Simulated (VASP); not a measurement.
## MgO: single point with LDA

The system is MgO.

```xyz
2
Lattice="0.0000 2.1351 2.1351 2.1351 0.0000 2.1351 2.1351 2.1351 0.0000" Properties=species:S:1:pos:R:3 pbc="T T T"
Mg    0.0000    0.0000    0.0000
O     2.0351    2.0351    2.1351
```

This cell differs from its parent crystal: atom 2 (O) moved by (-0.100, -0.100) A along x and y.

```
Program             : VASP 6.6.1
Task                : single point
Functional          : LDA
Potentials or basis : VASP PAW LDA potentials, release 64 (Mg_sv, O)
Cutoff              : 600 eV
k mesh              : 10 × 10 × 10
Occupations         : gaussian, width 0.05 eV
Spin                : no spin polarisation
```

```
Pressure               : -9.8 GPa
Largest force          : 0.607 eV/Å
Band gap on the k mesh : 4.28 eV
```

Forces on the atoms (eV/Å):
```
Mg  -0.429 -0.429  0.000
O    0.429  0.429  0.000
```

Stress tensor (GPa, compression positive):
```
 -8.77  -0.36   0.00
 -0.36  -8.77   0.00
  0.00   0.00 -11.72
```

Levels at points of the mesh, in eV from the valence-band top:
```
           k point  band 6  band 7  band 8  band 9  band 10  band 11
(0.00, 0.00, 0.00)   -0.03    0.00    0.00    4.28    15.31    15.39
(0.50, 0.00, 0.00)   -4.50   -0.62   -0.59    7.48    11.86    15.57
(0.00, 0.00, 0.50)   -4.49   -0.64   -0.61    7.52    11.91    15.59
(0.50, 0.50, 0.00)   -3.94   -1.32   -1.30    8.91     9.24    12.49
(0.00, 0.50, 0.50)   -3.93   -1.31   -1.30    8.89     9.23    12.50
```

It took 33 s on 1 thread of Intel(R) Xeon(R) Platinum 8259CL CPU @ 2.50GHz (Skylake/Cascade Lake), with other jobs on the host, peak memory 0.17 GiB.

Caveat: the cell differs from its parent crystal (atom 2 (O) moved by (-0.100, -0.100) A along x and y); the cutoff is under 1.25 times the usual one of these potentials, so pressure, stress and relaxed cells hold a basis-set (Pulay) error; the cell stands under tension.

Refining the calculation:

There is a fault in the input of the VASP run above. ENCUT = 600 eV leaves little margin over the default cutoff (ENMAX) of the Mg_sv potential. An incomplete basis shows most in the stress, where it acts as a false pressure (Pulay stress), and so also in a relaxed cell. The usual choice for stresses is about 1.3 times the largest ENMAX.

So the calculation was run again with this line in the INCAR, and nothing else changed:

```
ENCUT = 650
```

|  | first run | second run |
| --- | --- | --- |
| pressure (GPa) | -9.75 | -10.10 |
| gap on the k mesh (eV) | 4.28 | 4.28 |
| largest force on an atom (eV/Å) | 0.607 | 0.605 |

With the change the pressure falls by 0.35 GPa. As far as this setting goes, the second run's values are the better ones. The other settings and the input cell are as before, and weren't tested.

Both runs used VASP 6.6.1, the later one in a build with local bug fixes that don't change this comparison. The second took 49 s on one core of an Intel Xeon Platinum 8375C, on a shared host.

Command line:

```sh
cat potpaw_LDA.64/Mg_sv/POTCAR potpaw_LDA.64/O/POTCAR > POTCAR
mpirun -np 1 vasp_std > vasp.out
```
